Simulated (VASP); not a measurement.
# TiO2 (Fm-3m) in VASP: G0W0 quasiparticle levels with PBE

Aim: the G0W0 quasiparticle levels of TiO2 with PBE.

Program: VASP 6.6.1. These are calculated values, not measurements. Logs are shortened: lines on timing, memory, paths and dates and some standing lists are left out, and cuts for length are marked.

## Step 1: The cell of the first run

Symmetry: Fm-3m, No. 225, cubic system. The conventional cell has a = 4.794 Å, b = 4.794 Å, c = 4.794 Å, α = 90.00°, β = 90.00°, γ = 90.00°. Within 2.7 Å of Ti (site symmetry m-3m) lie 8 O at 2.08 Å. Within 2.7 Å of O (site symmetry -43m) lie 4 Ti at 2.08 Å and 6 O at 2.40 Å.

## Step 2: G0W0 quasiparticle levels, PBE

Contents of POSCAR:

```
TiO2
1.0
    0.0000000000      2.3968272579      2.3968272579
    2.3968272579      0.0000000000      2.3968272579
    2.3968272579      2.3968272579      0.0000000000
Ti O
1 2
Direct
    0.0000000000      0.0000000000      0.0000000000
    0.2500000000      0.2500000000      0.2500000000
    0.7500000000      0.7500000000      0.7500000000
```

Contents of INCAR.step1:

```
SYSTEM = TiO2
PREC = Accurate
ENCUT = 500
EDIFF = 1E-8
ISMEAR = 0
SIGMA = 0.01
LREAL = .FALSE.
LASPH = .TRUE.
NELM = 60
ALGO = Normal
LWAVE = .TRUE.
LCHARG = .FALSE.
GGA = PE
```

Contents of INCAR.step2:

```
SYSTEM = TiO2
PREC = Accurate
ENCUT = 500
EDIFF = 1E-8
ISMEAR = 0
SIGMA = 0.01
LREAL = .FALSE.
LASPH = .TRUE.
NELM = 1
ALGO = Exact
LWAVE = .TRUE.
LCHARG = .FALSE.
GGA = PE
NBANDS = 84
LOPTICS = .TRUE.
ISTART = 1
```

Contents of INCAR.step3:

```
SYSTEM = TiO2
PREC = Accurate
ENCUT = 500
EDIFF = 1E-8
ISMEAR = 0
SIGMA = 0.01
LREAL = .FALSE.
LASPH = .TRUE.
ALGO = EVGW0
LWAVE = .FALSE.
LCHARG = .FALSE.
GGA = PE
NELMGW = 1
NBANDS = 84
ENCUTGW = 100.0
NOMEGA = 48
PRECFOCK = Fast
ISTART = 1
NBANDSGW = 20
```

Contents of KPOINTS:

```
Automatic mesh
0
G
  4 4 4
  0 0 0
```

Potentials or basis: VASP PAW PBE potentials, release 64 (Ti_sv_GW, O_GW).

Run with:

```
cat potpaw_PBE.64/Ti_sv_GW/POTCAR potpaw_PBE.64/O_GW/POTCAR > POTCAR
cp INCAR.step1 INCAR
mpirun -np 1 vasp_std > vasp.out
cp INCAR.step2 INCAR
mpirun -np 1 vasp_std > vasp.out
cp INCAR.step3 INCAR
mpirun -np 1 vasp_std > vasp.out
```

OUTCAR:

```text
SYSTEM = TiO2
   PREC = Accurate
   ENCUT = 500
   EDIFF = 1E-8
   ISMEAR = 0
   LREAL = .FALSE.
   LASPH = .TRUE.
   GGA = PE
   NELMGW = 1
   ENCUTGW = 100.0
   PRECFOCK = Fast
   ISTART = 1

 ion  position               nearest neighbor table
   1  0.000  0.000  0.000-   3 2.08   3 2.08   3 2.08   2 2.08   3 2.08   2 2.08   2 2.08   2 2.08

   2  0.250  0.250  0.250-   1 2.08   1 2.08   1 2.08   1 2.08
   3  0.750  0.750  0.750-   1 2.08   1 2.08   1 2.08   1 2.08

  LATTYP: Found a face centered cubic cell.
 ALAT       =     4.7936545158

  Lattice vectors:

 A1 = (   0.0000000000,   2.3968272579,   2.3968272579)
 A2 = (   2.3968272579,   0.0000000000,   2.3968272579)
 A3 = (   2.3968272579,   2.3968272579,   0.0000000000)

Analysis of symmetry for initial positions (statically):
=====================================================================
 Subroutine PRICEL returns:
 Original cell was already a primitive cell.

 Routine SETGRP: Setting up the symmetry group for a
 face centered cubic supercell.

 Subroutine GETGRP returns: Found 48 space group operations
 (whereof 48 operations were pure point group operations)
 out of a pool of 48 trial point group operations.

The static configuration has the point symmetry O_h .

Analysis of symmetry for dynamics (positions and initial velocities):
=====================================================================
 Subroutine PRICEL returns:
 Original cell was already a primitive cell.

 Routine SETGRP: Setting up the symmetry group for a
 face centered cubic supercell.

 Subroutine GETGRP returns: Found 48 space group operations
 (whereof 48 operations were pure point group operations)
 out of a pool of 48 trial point group operations.

The dynamic configuration has the point symmetry O_h .

 Subroutine INISYM returns: Found 48 space group operations
 (whereof 48 operations are pure point group operations),
 and found     1 'primitive' translations

----------------------------------------------------------------------------------------

                                     Primitive cell

  volume of cell :      27.5385

  direct lattice vectors                    reciprocal lattice vectors
     0.000000000  2.396827258  2.396827258    -0.208609110  0.208609110  0.208609110
     2.396827258  0.000000000  2.396827258     0.208609110 -0.208609110  0.208609110
     2.396827258  2.396827258  0.000000000     0.208609110  0.208609110 -0.208609110

  length of vectors
     3.389625615  3.389625615  3.389625615     0.361321577  0.361321577  0.361321577

  position of ions in fractional coordinates (direct lattice)
     0.000000000  0.000000000  0.000000000
     0.250000000  0.250000000  0.250000000
     0.750000000  0.750000000  0.750000000

  ion indices of the primitive-cell ions
   primitive index   ion index
                 1           1
                 2           2
                 3           3

----------------------------------------------------------------------------------------

 KPOINTS: Automatic mesh

Automatic generation of k-mesh.
 Grid dimensions read from file:
 generate k-points for:    4    4    4

 Generating k-lattice:

  Cartesian coordinates                     Fractional coordinates (reciprocal lattice)
    -0.052152277  0.052152277  0.052152277     0.250000000  0.000000000  0.000000000
     0.052152277 -0.052152277  0.052152277     0.000000000  0.250000000  0.000000000
     0.052152277  0.052152277 -0.052152277     0.000000000  0.000000000  0.250000000

  Length of vectors
     0.090330394  0.090330394  0.090330394

  Shift w.r.t. Gamma in fractional coordinates (k-lattice)
     0.000000000  0.000000000  0.000000000

 Subroutine IBZKPT returns following result:
 ===========================================

 Found      8 irreducible k-points:

 Following reciprocal coordinates:
            Coordinates               Weight
  0.000000  0.000000  0.000000      1.000000
  0.250000  0.000000  0.000000      8.000000
  0.500000  0.000000  0.000000      4.000000
  0.250000  0.250000  0.000000      6.000000
  0.500000  0.250000  0.000000     24.000000
 -0.250000  0.250000  0.000000     12.000000
  0.500000  0.500000  0.000000      3.000000
 -0.250000  0.500000  0.250000      6.000000
   k-points           NKPTS =      8   k-points in BZ     NKDIM =     64   number of bands    NBANDS=     84
   number of dos      NEDOS =    301   number of ions     NIONS =      3
   total plane-waves  NPLWV =  21952
   dimension x,y,z NGX =    28 NGY =   28 NGZ =   28
   dimension x,y,z NGXF=    56 NGYF=   56 NGZF=   56
   ions per type =               1   2
   NGX,Y,Z   is equivalent  to a cutoff of  13.73, 13.73, 13.73 a.u.
   NGXF,Y,Z  is equivalent  to a cutoff of  27.47, 27.47, 27.47 a.u.
 SYSTEM =  TiO2
   PREC   = accura    normal or accurate (medium, high low for compatibility)
   ISTART =      1    job   : 0-new  1-cont  2-samecut
   ICHARG =      0    charge: 1-file 2-atom 10-const
   ISPIN  =      1    spin polarized calculation?
   LNONCOLLINEAR =      F non collinear calculations
   LSORBIT =      F    spin-orbit coupling
   LASPH  =      T    aspherical Exc in radial PAW
   ENCUT  =  500.0 eV  36.75 Ry    6.06 a.u.   6.18  6.18  6.18*2*pi/ulx,y,z
   NELM   =     60;   NELMIN=  2; NELMDL=  0     # of ELM steps
   EDIFF  = 0.1E-07   stopping-criterion for ELM
   LREAL  =      F    real-space projection
   EDIFFG = 0.1E-06   stopping-criterion for IOM
   NSW    =      0    number of steps for IOM
   IBRION =     -1    ionic relax: 0-MD 1-quasi-New 2-CG
   NFREE  =      0    steps in history (QN), initial steepest desc. (CG)
   ISIF   =      0    stress and relaxation
   ISYM   =      3    0-nonsym 1-usesym 2-fastsym
   POTIM  = 0.5000    time-step for ionic-motion
   TEBEG  =    0.0;   TEEND  =   0.0 temperature during run
   PSTRESS=    0.0 pullay stress
   NELECT =      24.0000    total number of electrons
   NUPDOWN=      -1.0000    fix difference up-down
   EMIN   =  10.00;   EMAX   =-10.00  energy-range for DOS
   EFERMI =   0.00;   METHOD = LEGACY
   ISMEAR =     0;   SIGMA  =   0.01  broadening in eV -4-tet -1-fermi 0-gaus
   EFERMI_NEDOS =   21; number of points for ismear=-14 and -15
   IALGO  =     38    algorithm
   IMIX   =      4    mixing-type and parameters
     AMIX     =   0.40;   BMIX     =  1.00
     AMIX_MAG =   1.60;   BMIX_MAG =  1.00
  volume/ion in A,a.u.               =       9.18        61.95
  Fermi-wavevector in a.u.,A,eV,Ry     =   1.563742  2.955044 33.270189  2.445290
  Thomas-Fermi vector in A             =   2.666469
   LORBIT       =      0    0 simple, 1 ext, 2 COOP (PROOUT), +10 PAW based schemes
   GGA     = PE    functional components
   LHFCALC =     T    Hartree Fock is set to
   PRECFOCK=fast      Normal, Fast or Accurate (Low or Medium for compatibility)
   ENCUT4O =  -1.0   cutoff for four orbital integrals eV
   NKREDX  =     1    reduce k-point grid by
   NKREDY  =     1    reduce k-point grid by
   NKREDZ  =     1    reduce k-point grid by
   AEXX    =    1.0000 exact exchange contribution
   HFSCREEN=    0.0000 screening length (either q_TF or 0.3 A-1)
   HFSCREENC=   0.0000 screening length for correlation (either q_TF or 0.3 A-1)
   ENCUTFOCK=  -1.0 apply spherical cutoff to Coloumb kernel
   IVDW    =     0    specifies the selected vdW correction
   LEPSILON=     F    determine dielectric tensor
   LRPA    =     F    only Hartree local field effects (RPA)
   LRPAFORCE           =     F    calculate RPA forces
   ENCUTGW             = 100.0    cutoff for response function in eV
   ENCUTGWSOFT         =  80.0    soft cutoff for Coulomb kernel in GW response function in eV
   ENCUTLF             =  -1.0    cutoff for local field effects
   NELMGW              =     1    number of iterations in solving QP/BSE equation
   NELMHF              =     1    number of iterations in the inner HF iteration
   NKREDLFX            =     1    NKREDLFY  =   1   NKREDLFZ  =   1
 non-spin polarized calculation
 Gauss-broadening in eV      SIGMA  =   0.01
  energy-cutoff  :      500.00
  volume of cell :       27.54
 maximum number of plane-waves:       725
 NGX is ok and might be reduce to    28
  NGX = 14; NGY = 14; NGZ = 14
   NGX = 13   NGY = 13   NGZ = 13
 maximum number of plane-waves:        70
 NGX is ok and might be reduce to    14

 QP shifts <psi_nk| G(iteration)W_0 |psi_nk>: iteration 1
 for sc-GW calculations column KS-energies equals QP-energies in previous step
 and V_xc(KS)=  KS-energies - (<T + V_ion + V_H > + <T+V_H+V_ion>^1  + <V_x>^1)

 k-point   1 :       0.0000    0.0000    0.0000
  band No.  KS-energies  QP-energies   sigma(KS)   V_xc(KS)     V^pw_x(r,r')   Z            occupation Imag(sigma)

      1     -50.3638     -51.8181     -27.4147     -24.9370     -41.6328       0.5869       2.0000       1.6675
      2     -26.4532     -27.1203     -25.2551     -24.2290     -34.5768       0.6501       2.0000       1.0529
      3     -26.4532     -27.1203     -25.2551     -24.2290     -34.5768       0.6501       2.0000       1.0529
      4     -26.4532     -27.1203     -25.2551     -24.2290     -34.5768       0.6501       2.0000       1.0529
      5     -12.3776     -13.4382     -20.3176     -18.7116     -30.6069       0.6604       2.0000       1.7869
      6      -8.5454      -9.8757     -22.8902     -20.9987     -32.1672       0.7033       2.0000       1.2927
[... 12 lines left out ...]
     19      21.5902      22.1551     -10.3376     -11.0223      -4.8397       0.8250       0.0000      -0.5387
     20      21.5902      22.1551     -10.3376     -11.0223      -4.8397       0.8250       0.0000      -0.5387

 k-point   2 :       0.2500    0.0000    0.0000
  band No.  KS-energies  QP-energies   sigma(KS)   V_xc(KS)     V^pw_x(r,r')   Z            occupation Imag(sigma)

      1     -50.3519     -51.8067     -27.4195     -24.9493     -41.6387       0.5890       2.0000       1.6630
      2     -26.5840     -27.2579     -25.1106     -24.0590     -34.5375       0.6409       2.0000       1.1320
      3     -26.4685     -27.1389     -25.2425     -24.2107     -34.5765       0.6497       2.0000       1.0628
      4     -26.4685     -27.1389     -25.2425     -24.2107     -34.5765       0.6497       2.0000       1.0628
      5     -11.7060     -12.8164     -20.8192     -19.1460     -30.8276       0.6636       2.0000       1.6399
      6      -9.2608     -10.5348     -22.3580     -20.5142     -31.7696       0.6910       2.0000       1.3846
[... 12 lines left out ...]
     19      21.3378      22.0733     -12.1964     -13.1107      -6.3539       0.8045       0.0000      -0.6509
     20      23.4631      24.2160     -10.9207     -11.8168      -5.0606       0.8403       0.0000      -0.8117

 k-point   3 :       0.5000    0.0000    0.0000
  band No.  KS-energies  QP-energies   sigma(KS)   V_xc(KS)     V^pw_x(r,r')   Z            occupation Imag(sigma)

      1     -50.3401     -51.7955     -27.4233     -24.9621     -41.6448       0.5913       2.0000       1.6591
      2     -26.7103     -27.3901     -24.9702     -23.9023     -34.5007       0.6366       2.0000       1.2081
      3     -26.4839     -27.1571     -25.2312     -24.1929     -34.5784       0.6484       2.0000       1.0726
      4     -26.4839     -27.1571     -25.2312     -24.1929     -34.5784       0.6484       2.0000       1.0726
      5     -10.7938     -11.9702     -21.3229     -19.5764     -31.1455       0.6735       2.0000       1.5771
      6     -10.0622     -11.2728     -22.0416     -20.2549     -31.4900       0.6776       2.0000       1.3607
[... 12 lines left out ...]
     19      22.1098      23.2601     -14.4589     -15.9124      -8.3008       0.7915       0.0000      -0.7614
     20      27.0360      28.0864     -12.5294     -13.8816      -6.0851       0.7768       0.0000      -0.8410
[... 73 lines left out ...]
 k-point   7 :       0.5000    0.5000    0.0000
  band No.  KS-energies  QP-energies   sigma(KS)   V_xc(KS)     V^pw_x(r,r')   Z            occupation Imag(sigma)

      1     -50.3323     -51.8073     -27.4248     -24.9703     -41.6478       0.6010       2.0000       1.6567
      2     -26.7217     -27.3839     -24.9374     -23.8947     -34.4934       0.6351       2.0000       1.2119
      3     -26.5295     -27.2111     -25.1923     -24.1347     -34.5697       0.6445       2.0000       1.1020
      4     -26.5295     -27.2111     -25.1923     -24.1347     -34.5697       0.6445       2.0000       1.1020
      5     -10.3805     -11.5464     -21.9679     -20.2244     -31.4915       0.6687       2.0000       1.3561
      6     -10.1027     -11.3035     -21.8281     -20.0538     -31.5003       0.6768       2.0000       1.4898
[... 12 lines left out ...]
     19      21.5209      22.2306     -12.2768     -13.1461      -6.5527       0.8164       0.0000      -0.6281
     20      23.5561      24.8275     -14.4774     -16.0925      -7.9993       0.7872       0.0000      -0.8876

 k-point   8 :      -0.2500    0.5000    0.2500
  band No.  KS-energies  QP-energies   sigma(KS)   V_xc(KS)     V^pw_x(r,r')   Z            occupation Imag(sigma)

      1     -50.3324     -51.8056     -27.4248     -24.9704     -41.6482       0.6003       2.0000       1.6569
      2     -26.6263     -27.2986     -25.0642     -24.0127     -34.5330       0.6394       2.0000       1.1576
      3     -26.6263     -27.2986     -25.0642     -24.0127     -34.5330       0.6394       2.0000       1.1576
      4     -26.5307     -27.2115     -25.1888     -24.1318     -34.5641       0.6441       2.0000       1.1018
      5     -10.2524     -11.4339     -21.8923     -20.1350     -31.4888       0.6724       2.0000       1.4212
      6     -10.2524     -11.4339     -21.8923     -20.1350     -31.4888       0.6724       2.0000       1.4212
[... 12 lines left out ...]
     19      23.4093      24.6328     -13.9946     -15.5098      -7.6230       0.8075       0.0000      -0.8573
     20      23.9380      24.9679     -12.7868     -14.0247      -6.6111       0.8320       0.0000      -1.0153
```

Wall time 74 s (1 thread of Intel Xeon 6975P-C (Granite Rapids), shared host); peak memory 0.24 GiB.

Results:

```
Quasiparticle gap                                   : 2.46 eV
Least direct quasiparticle gap                      : 3.17 eV
Band gap of the starting levels on the mesh         : 1.14 eV
Least direct gap of the starting levels on the mesh : 1.85 eV
```

Caveat: the k points lie up to 0.57 Å⁻¹ apart; screening cutoff and mesh are small and nothing is extrapolated, so the quasiparticle values aren't converged.

Refining the calculation:

The output of the VASP run above holds a warning:

```
Automatic setting of frequency mesh for GW failed. Frequency mesh
properly not suitable for determining QP energies. Consider
increasing number of kpoints.
```

The frequency grid, with NOMEGA = 48 and OMEGAMAX left to VASP, is too coarse for a Kohn–Sham gap of 1.14 eV. The warning speaks of k-points, but it appears when OMEGAMAX/NOMEGA is more than about half the Kohn–Sham gap, and a denser frequency grid ends it on the same k mesh.

The run was repeated with these lines in the INCAR, all else as before:

```
NOMEGA = 96
OMEGAMAX = 30
```

The warning no longer appears. A third run, with NOMEGA = 192, tests whether that is enough.

|  | first run | second run | third run |
| --- | --- | --- | --- |
| quasiparticle gap (eV) | 2.46 | 2.24 | 2.15 |
| least direct quasiparticle gap (eV) | 3.17 | 2.91 | 2.83 |

The gap is not yet settled: the two finer grids differ by 0.09 eV. VASP's default broadening (CSHIFT) shrinks with the grid's spacing, so finer grids also sharpen the poles, and the three values, 2.15 to 2.46 eV, show the uncertainty from this source. The k mesh, the bands and the response cutoff are unchanged, so this says nothing about their convergence.

All runs used VASP 6.6.1, the later ones in a build with local bug fixes that don't change this comparison. The second took 154 s on one core of an Intel Xeon Platinum 8375C, on a shared host.
